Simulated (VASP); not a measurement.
# AlAs in VASP: notebook

AlAs is run at these levels: PBEsol; tasks: single point.

Program: VASP 6.6.1. These are calculated values, not measurements. Logs are shortened: lines on timing, memory, paths and dates and some standing lists are left out, and cuts for length are marked.

## Step 1: The cell of the first run

The cell holds a slab with vacuum, 6 atoms: a = 3.745 Å, b = 3.745 Å, c = 11.297 Å, α = 90.00°, β = 90.00°, γ = 90.00°.

## Step 2: Single point, PBEsol

File INCAR:

```
ALGO = Normal ; DIPOL = 0.5 0.5 0.500
EDIFF = 1E-6 ; ENCUT = 400
GGA = PS ; GGA_COMPAT = F
IDIPOL = 3 ; ISIF = 2
ISMEAR = -1 ; LASPH = T
LCHARG = F ; LDIPOL = T
LREAL = F ; LWAVE = F
NBANDS = 21 ; NELM = 120
NELMDL = -8 ; PREC = Accurate
SIGMA = 0.1
```

File KPOINTS:

```
k-points
0
Gamma
  4 4 1
```

File POSCAR:

```
AlAs
1.0
    3.7454823945      0.0000000000      0.0000000000
    0.0000000000      3.7454823945      0.0000000000
    0.0000000000      0.0000000000     11.2969120000
Al As
3 3
Direct
    0.5000000000      0.5000000000      0.2655592962
    0.0000000000      0.0000000000      0.5000000000
    0.5000000000      0.5000000000      0.7344407038
    0.0000000000      0.0000000000      0.2655592962
    0.5000000000      0.5000000000      0.5000000000
    0.0000000000      0.0000000000      0.7344407038
```

Potentials or basis: VASP PAW PBE potentials, release 64 (Al, As).

Run with:

```bash
cat potpaw_PBE.64/Al/POTCAR potpaw_PBE.64/As/POTCAR > POTCAR
mpirun -np 1 vasp_std > vasp.out
```

OUTCAR:

```text
EDIFF = 1E-6
   ENCUT = 400
   GGA = PS
   ISIF = 2
   ISMEAR = -1
   LASPH = T
   LREAL = F
   NELM = 120
   NELMDL = -8
   PREC = Accurate

 ion  position               nearest neighbor table
   1  0.500  0.500  0.266-   4 2.65   4 2.65   4 2.65   4 2.65   5 2.65
   2  0.000  0.000  0.500-   5 2.65   5 2.65   5 2.65   5 2.65   6 2.65   4 2.65
   3  0.500  0.500  0.734-   6 2.65   6 2.65   6 2.65   6 2.65   5 2.65
   4  0.000  0.000  0.266-   1 2.65   1 2.65   1 2.65   1 2.65   2 2.65
   5  0.500  0.500  0.500-   2 2.65   2 2.65   2 2.65   2 2.65   3 2.65   1 2.65
   6  0.000  0.000  0.734-   3 2.65   3 2.65   3 2.65   3 2.65   2 2.65

  LATTYP: Found a simple tetragonal cell.
 ALAT       =     3.7454823945
 C/A-ratio  =     3.0161433989

  Lattice vectors:

 A1 = (   3.7454823945,   0.0000000000,   0.0000000000)
 A2 = (   0.0000000000,   3.7454823945,   0.0000000000)
 A3 = (   0.0000000000,   0.0000000000,  11.2969120000)

Analysis of symmetry for initial positions (statically):
=====================================================================
 Subroutine PRICEL returns:
 Original cell was already a primitive cell.

 Routine SETGRP: Setting up the symmetry group for a
 simple tetragonal supercell.

 Subroutine GETGRP returns: Found 16 space group operations
 (whereof 16 operations were pure point group operations)
 out of a pool of 16 trial point group operations.

The static configuration has the point symmetry D_4h.

Analysis of symmetry for dynamics (positions and initial velocities):
=====================================================================
 Subroutine PRICEL returns:
 Original cell was already a primitive cell.

 Routine SETGRP: Setting up the symmetry group for a
 simple tetragonal supercell.

 Subroutine GETGRP returns: Found 16 space group operations
 (whereof 16 operations were pure point group operations)
 out of a pool of 16 trial point group operations.

The dynamic configuration has the point symmetry D_4h.

 Subroutine INISYM returns: Found 16 space group operations
 (whereof 16 operations are pure point group operations),
 and found     1 'primitive' translations

----------------------------------------------------------------------------------------

                                     Primitive cell

  volume of cell :     158.4803

  direct lattice vectors                    reciprocal lattice vectors
     3.745482395  0.000000000  0.000000000     0.266988306  0.000000000  0.000000000
     0.000000000  3.745482395  0.000000000     0.000000000  0.266988306  0.000000000
     0.000000000  0.000000000 11.296912000     0.000000000  0.000000000  0.088519765

  length of vectors
     3.745482395  3.745482395 11.296912000     0.266988306  0.266988306  0.088519765

  position of ions in fractional coordinates (direct lattice)
     0.500000000  0.500000000  0.265559296
     0.000000000  0.000000000  0.500000000
     0.500000000  0.500000000  0.734440704
     0.000000000  0.000000000  0.265559296
     0.500000000  0.500000000  0.500000000
     0.000000000  0.000000000  0.734440704

  ion indices of the primitive-cell ions
   primitive index   ion index
                 1           1
                 2           2
                 3           3
                 4           4
                 5           5
                 6           6

----------------------------------------------------------------------------------------

 KPOINTS: k-points

Automatic generation of k-mesh.
 Grid dimensions read from file:
 generate k-points for:    4    4    1

 Generating k-lattice:

  Cartesian coordinates                     Fractional coordinates (reciprocal lattice)
     0.066747077  0.000000000  0.000000000     0.250000000  0.000000000  0.000000000
     0.000000000  0.066747077  0.000000000     0.000000000  0.250000000  0.000000000
     0.000000000  0.000000000  0.088519765     0.000000000  0.000000000  1.000000000

  Length of vectors
     0.066747077  0.066747077  0.088519765

  Shift w.r.t. Gamma in fractional coordinates (k-lattice)
     0.000000000  0.000000000  0.000000000

 Subroutine IBZKPT returns following result:
 ===========================================

 Found      6 irreducible k-points:

 Following reciprocal coordinates:
            Coordinates               Weight
  0.000000  0.000000  0.000000      1.000000
  0.250000  0.000000  0.000000      4.000000
  0.500000  0.000000  0.000000      2.000000
  0.250000  0.250000  0.000000      4.000000
  0.500000  0.250000  0.000000      4.000000
  0.500000  0.500000  0.000000      1.000000
   k-points           NKPTS =      6   k-points in BZ     NKDIM =      6   number of bands    NBANDS=     21
   number of dos      NEDOS =    301   number of ions     NIONS =      6
   total plane-waves  NPLWV =  46080
   dimension x,y,z NGX =    24 NGY =   24 NGZ =   80
   dimension x,y,z NGXF=    48 NGYF=   48 NGZF=  160
   ions per type =               3   3
   NGX,Y,Z   is equivalent  to a cutoff of  10.65, 10.65, 11.77 a.u.
   NGXF,Y,Z  is equivalent  to a cutoff of  21.31, 21.31, 23.55 a.u.
 SYSTEM =  unknown system
   PREC   = accura    normal or accurate (medium, high low for compatibility)
   ISTART =      0    job   : 0-new  1-cont  2-samecut
   ICHARG =      2    charge: 1-file 2-atom 10-const
   ISPIN  =      1    spin polarized calculation?
   LNONCOLLINEAR =      F non collinear calculations
   LSORBIT =      F    spin-orbit coupling
   LASPH  =      T    aspherical Exc in radial PAW
   ENCUT  =  400.0 eV  29.40 Ry    5.42 a.u.   6.11  6.11 18.42*2*pi/ulx,y,z
   NELM   =    120;   NELMIN=  2; NELMDL= -8     # of ELM steps
   EDIFF  = 0.1E-05   stopping-criterion for ELM
   LREAL  =      F    real-space projection
   EDIFFG = 0.1E-04   stopping-criterion for IOM
   NSW    =      0    number of steps for IOM
   IBRION =     -1    ionic relax: 0-MD 1-quasi-New 2-CG
   NFREE  =      0    steps in history (QN), initial steepest desc. (CG)
   ISIF   =      2    stress and relaxation
   ISYM   =      2    0-nonsym 1-usesym 2-fastsym
   POTIM  = 0.5000    time-step for ionic-motion
   TEBEG  =    0.0;   TEEND  =   0.0 temperature during run
   PSTRESS=    0.0 pullay stress
   NELECT =      24.0000    total number of electrons
   NUPDOWN=      -1.0000    fix difference up-down
   EMIN   =  10.00;   EMAX   =-10.00  energy-range for DOS
   EFERMI =   0.00;   METHOD = LEGACY
   ISMEAR =    -1;   SIGMA  =   0.10  broadening in eV -4-tet -1-fermi 0-gaus
   EFERMI_NEDOS =   21; number of points for ismear=-14 and -15
   IALGO  =     38    algorithm
   IMIX   =      4    mixing-type and parameters
     AMIX     =   0.40;   BMIX     =  1.00
     AMIX_MAG =   1.60;   BMIX_MAG =  1.00
  volume/ion in A,a.u.               =      26.41       178.25
  Fermi-wavevector in a.u.,A,eV,Ry     =   0.872610  1.648994 10.360130  0.761448
  Thomas-Fermi vector in A             =   1.991884
   LORBIT       =      0    0 simple, 1 ext, 2 COOP (PROOUT), +10 PAW based schemes
   GGA     = PS    functional components
   LHFCALC =     F    Hartree Fock is set to
   AEXX    =    0.0000 exact exchange contribution
   IVDW    =     0    specifies the selected vdW correction
   LEPSILON=     F    determine dielectric tensor
   LRPA    =     F    only Hartree local field effects (RPA)
 non-spin polarized calculation
  energy-cutoff  :      400.00
  volume of cell :      158.48
 maximum number of plane-waves:      2904
   NGX = 13   NGY = 13   NGZ = 37

 number of electron      24.0000004 magnetization

 dipolmoment           0.000000      0.000000      0.000000 electrons x Angstroem

 Free energy of the ion-electron system (eV)
  ---------------------------------------------------
  ext. energy  EPLUGINS =         0.00000000
  ---------------------------------------------------
  free energy    TOTEN  =       -27.42951079 eV

  energy without entropy =      -27.28979706  energy(sigma->0) =      -27.35965393

 E-fermi :   3.0306     XC(G=0):  -8.1855

 val. band max:        3.0076826919   @ k =   0.5000   0.0000   0.0000
 cond. band min:       3.0620840862   @ k =   0.5000   0.2500   0.0000
 fundamental gap:      0.0544013943
 Fermi energy:         3.0305910447

 k-point     1 :       0.0000    0.0000    0.0000
  band No.  band energies     occupation
      1      -9.6467      2.00000
      2      -8.6562      2.00000
      3      -7.5420      2.00000
      4      -1.5496      2.00000
      5      -0.0822      2.00000
      6       0.8695      2.00000
      7       0.8695      2.00000
      8       1.3324      2.00000
      9       1.7675      1.99999
     10       1.7675      1.99999
     11       2.4614      1.99327
     12       2.8339      1.75464
     13       2.8339      1.75464
     14       3.7134      0.00216
     15       5.2561      0.00000
     16       5.8101      0.00000
     17       6.7517      0.00000
     18       6.8474      0.00000
     19       7.3764      0.00000
     20       8.2556      0.00000
     21       9.3948      0.00000

 k-point     2 :       0.2500    0.0000    0.0000
  band No.  band energies     occupation
      1      -9.1095      2.00000
      2      -8.1908      2.00000
      3      -7.3032      2.00000
      4      -2.4124      2.00000
      5      -2.0475      2.00000
      6      -0.6110      2.00000
      7      -0.5175      2.00000
      8       1.4195      2.00000
      9       1.5900      2.00000
     10       2.2534      1.99916
     11       2.7180      1.91590
     12       3.1505      0.46337
     13       3.9342      0.00024
     14       4.8987      0.00000
     15       5.5458      0.00000
     16       6.8880      0.00000
     17       6.9957      0.00000
     18       7.7820      0.00000
     19       8.0974      0.00000
     20       8.3881      0.00000
     21       8.7674      0.00000

 k-point     3 :       0.5000    0.0000    0.0000
  band No.  band energies     occupation
      1      -7.9111      2.00000
      2      -7.6734      2.00000
      3      -7.5017      2.00000
      4      -3.7143      2.00000
      5      -3.2026      2.00000
      6      -2.7938      2.00000
      7       0.7950      2.00000
      8       0.9748      2.00000
      9       2.5401      1.98529
     10       2.7019      1.92795
     11       2.8635      1.68332
     12       3.0077      1.11404
     13       4.7245      0.00000
     14       5.6665      0.00000
     15       6.0567      0.00000
     16       6.1110      0.00000
     17       6.2709      0.00000
     18       6.4333      0.00000
     19       6.8483      0.00000
     20       7.0040      0.00000
     21       8.0119      0.00000

 k-point     4 :       0.2500    0.2500    0.0000
  band No.  band energies     occupation
      1      -8.5992      2.00000
      2      -7.7555      2.00000
      3      -7.0682      2.00000
      4      -2.1082      2.00000
      5      -2.0107      2.00000
      6      -1.1739      2.00000
      7      -0.6647      2.00000
      8      -0.2149      2.00000
      9      -0.0682      2.00000
     10       0.9846      2.00000
     11       2.2466      1.99921
     12       2.6789      1.94232
     13       4.0825      0.00005
     14       4.8913      0.00000
     15       5.7074      0.00000
     16       6.9041      0.00000
     17       7.1193      0.00000
     18       7.5256      0.00000
     19       7.6940      0.00000
     20       8.5227      0.00000
     21       8.5652      0.00000

 k-point     5 :       0.5000    0.2500    0.0000
  band No.  band energies     occupation
      1      -7.5325      2.00000
      2      -7.2835      2.00000
      3      -7.1370      2.00000
      4      -3.0771      2.00000
      5      -2.6713      2.00000
      6      -2.3086      2.00000
      7       0.0288      2.00000
      8       0.0648      2.00000
      9       0.3074      2.00000
     10       0.8772      2.00000
     11       1.2084      2.00000
     12       2.1647      1.99965
     13       3.0621      0.84382
     14       3.2640      0.17670
     15       4.5771      0.00000
     16       5.4569      0.00000
     17       8.0634      0.00000
     18       8.1480      0.00000
     19       8.8966      0.00000
     20       9.1141      0.00000
     21       9.4713      0.00000

 k-point     6 :       0.5000    0.5000    0.0000
  band No.  band energies     occupation
      1      -7.0304      2.00000
      2      -6.7593      2.00000
      3      -6.6607      2.00000
      4      -2.3133      2.00000
      5      -2.3133      2.00000
      6      -1.3371      2.00000
      7      -1.3371      2.00000
      8      -1.1448      2.00000
      9      -0.4712      2.00000
     10      -0.1000      2.00000
     11      -0.1000      2.00000
     12       0.5880      2.00000
     13       1.7744      1.99999
     14       2.8522      1.71236
     15       4.8472      0.00000
     16       6.4829      0.00000
     17       6.4829      0.00000
     18       6.5052      0.00000
     19       8.5079      0.00000
     20       8.5079      0.00000
     21       9.6605      0.00000

------------------------ aborting loop because EDIFF is reached ----------------------------------------

 vacuum level on the upper side and lower side of the slab       (xc-potential included)        -1.601        -1.601

  FORCE on cell =-STRESS in cart. coord.  units (eV):
  Direction    XX          YY          ZZ          XY          YZ          ZX
  --------------------------------------------------------------------------------------
  -------------------------------------------------------------------------------------
  Total       -3.0504256     -3.0504256     -3.3082678      0.0000000      0.0000000      0.0000000
  in kB      -30.8386776    -30.8386776    -33.4453672      0.0000000      0.0000000      0.0000000
  external PRESSURE =     -31.7075741 kB  Pullay stress =       0.0000000 kB

 VOLUME and BASIS-vectors are now :
 -----------------------------------------------------------------------------
  energy-cutoff  :      400.00
  volume of cell :      158.48
      direct lattice vectors                 reciprocal lattice vectors
     3.745482395  0.000000000  0.000000000     0.266988306  0.000000000  0.000000000
     0.000000000  3.745482395  0.000000000     0.000000000  0.266988306  0.000000000
     0.000000000  0.000000000 11.296912000     0.000000000  0.000000000  0.088519765

 POSITION                                       TOTAL-FORCE (eV/Angst)
 -----------------------------------------------------------------------------------
      1.87274      1.87274      3.00000         0.000000      0.000000      0.722673
      0.00000      0.00000      5.64846        -0.000000     -0.000000      0.000000
      1.87274      1.87274      8.29691         0.000000      0.000000     -0.722673
      0.00000      0.00000      3.00000        -0.000000     -0.000000     -0.128976
      1.87274      1.87274      5.64846        -0.000000     -0.000000      0.000000
      0.00000      0.00000      8.29691        -0.000000     -0.000000      0.128976
 -----------------------------------------------------------------------------------
    total drift:                               -0.000000      0.000000     -0.000000

  FREE ENERGIE OF THE ION-ELECTRON SYSTEM (eV)
  ---------------------------------------------------
  free  energy   TOTEN  =       -27.4295107948 eV

  energy  without entropy=      -27.2897970608  energy(sigma->0) =      -27.35965393

 vacuum level on the upper side and lower side of the slab         5.919         5.919
```

Run time: 19 s. Hardware: 1 thread of Intel Xeon Platinum 8259CL at 2.50GHz (Skylake/Cascade Lake), shared host; peak memory 0.2 GiB.

What came out:

```
Free energy            : -27.4295 eV
Largest force          : 0.723 eV/Å
Band gap on the k mesh : zero (bands 12 and 13 overlap by 1.38 eV)
```

Forces in eV/Å, atoms in the order of the input:
```
Al   0.000  0.000  0.723
Al   0.000  0.000  0.000
Al   0.000  0.000 -0.723
As   0.000  0.000 -0.129
As   0.000  0.000  0.000
As   0.000  0.000  0.129
```

Caveat: the k points lie up to 0.42 Å⁻¹ apart, too coarse for converged energies and pressures of a metal; the PAW data sets were made with another functional, which shifts forces and pressure a little.

## Step 3: Single point, PBEsol

This run uses another cell than the first one.

File INCAR:

```
PREC = Accurate ; ENCUT = 400
EDIFF = 1E-6 ; ISMEAR = -1
SIGMA = 0.1 ; LREAL = False
LASPH = True ; NELM = 120
ALGO = Normal ; ISIF = 2
LWAVE = False ; LCHARG = False
LDIPOL = True ; IDIPOL = 3
DIPOL = 0.5 0.5 0.500 ; GGA = PS
NBANDS = 21 ; GGA_COMPAT = False
NELMDL = -8
```

File KPOINTS:

```
regular mesh
0
Gamma
  4 4 1
```

File POSCAR:

```
AlAs
1.0
    3.7454823945      0.0000000000      0.0000000000
    0.0000000000      3.7454823945      0.0000000000
    0.0000000000      0.0000000000     13.2969120000
Al As
3 3
Direct
    0.5000000000      0.5000000000      0.3008217246
    0.0000000000      0.0000000000      0.5000000000
    0.5000000000      0.5000000000      0.6991782754
    0.0000000000      0.0000000000      0.3008217246
    0.5000000000      0.5000000000      0.5000000000
    0.0000000000      0.0000000000      0.6991782754
```

Potentials or basis: VASP PAW PBE potentials, release 64 (Al, As).

Run with:

```bash
cat potpaw_PBE.64/Al/POTCAR potpaw_PBE.64/As/POTCAR > POTCAR
mpirun -np 1 vasp_std > vasp.out
```

Run time: 30 s. Hardware: 1 thread of Intel Xeon Platinum 8259CL at 2.50GHz (Skylake/Cascade Lake), shared host; peak memory 0.21 GiB.

It converged, with:

```
Free energy            : -27.4161 eV
Largest force          : 0.726 eV/Å
Band gap on the k mesh : zero (bands 12 and 13 overlap by 1.40 eV)
```

Forces on the atoms (eV/Å):
```
Al   0.000  0.000  0.726
Al   0.000  0.000  0.000
Al   0.000  0.000 -0.726
As   0.000  0.000 -0.109
As   0.000  0.000  0.000
As   0.000  0.000  0.109
```

Levels at points of the mesh, in eV from the Fermi level:
| k point | band 9 | band 10 | band 11 | band 12 | band 13 | band 14 | band 15 | band 16 |
| --- | --- | --- | --- | --- | --- | --- | --- | --- |
| (0.00, 0.00, 0.00) | -1.26 | -1.26 | -0.53 | -0.19 | -0.19 | 0.78 | 2.20 | 2.79 |
| (0.50, 0.00, 0.00) | -0.44 | -0.32 | -0.16 | -0.02 | 1.85 | 2.66 | 2.93 | 3.05 |
| (0.50, 0.50, 0.00) | -3.49 | -3.12 | -3.12 | -2.42 | -1.27 | -0.19 | 1.86 | 3.41 |

Caveat: the k points lie up to 0.42 Å⁻¹ apart, too coarse for converged energies and pressures of a metal; the PAW data sets were made with another functional, which shifts forces and pressure a little.

The gap in the log of VASP goes by the Fermi energy; the results here count the filled bands.

Refining the calculation:

The output of one of the VASP runs behind these results (AlAs, PBEsol, 4×4×1 mesh) holds a warning:

```
The minimum charge density times volume of the cell along the axis
of the dipole correction is larger 1E-1, which could mean that your
workfunction is not accurate as there is no field free region in
your cell. Please consider either increasing the size of your cell
along the dipole correction (vacuum dimension) or perhaps
increasing the precision of your calculation.
```

The vacuum is too thin. The density hasn't died away where the dipole correction puts its step in the potential, so the correction isn't reliable.

The run was repeated with 8 Å more vacuum around the slab, and nothing else changed.

The warning no longer appears.

|  | first run | second run |
| --- | --- | --- |
| energy per atom, σ → 0 (eV) | -4.5599 | -4.5575 |
| largest force on an atom (eV/Å) | 0.723 | 0.728 |

With the change the energy per atom rises by 0.0024 eV. As far as this setting goes, the second run's values are the better ones. The other settings are as before, and weren't tested. The second run is a new one, and none of those above.

Both runs used VASP 6.6.1, the later one in a build with local bug fixes that don't change this comparison. The second took 33 s on one core of an Intel Xeon 6975P-C, on a shared host.
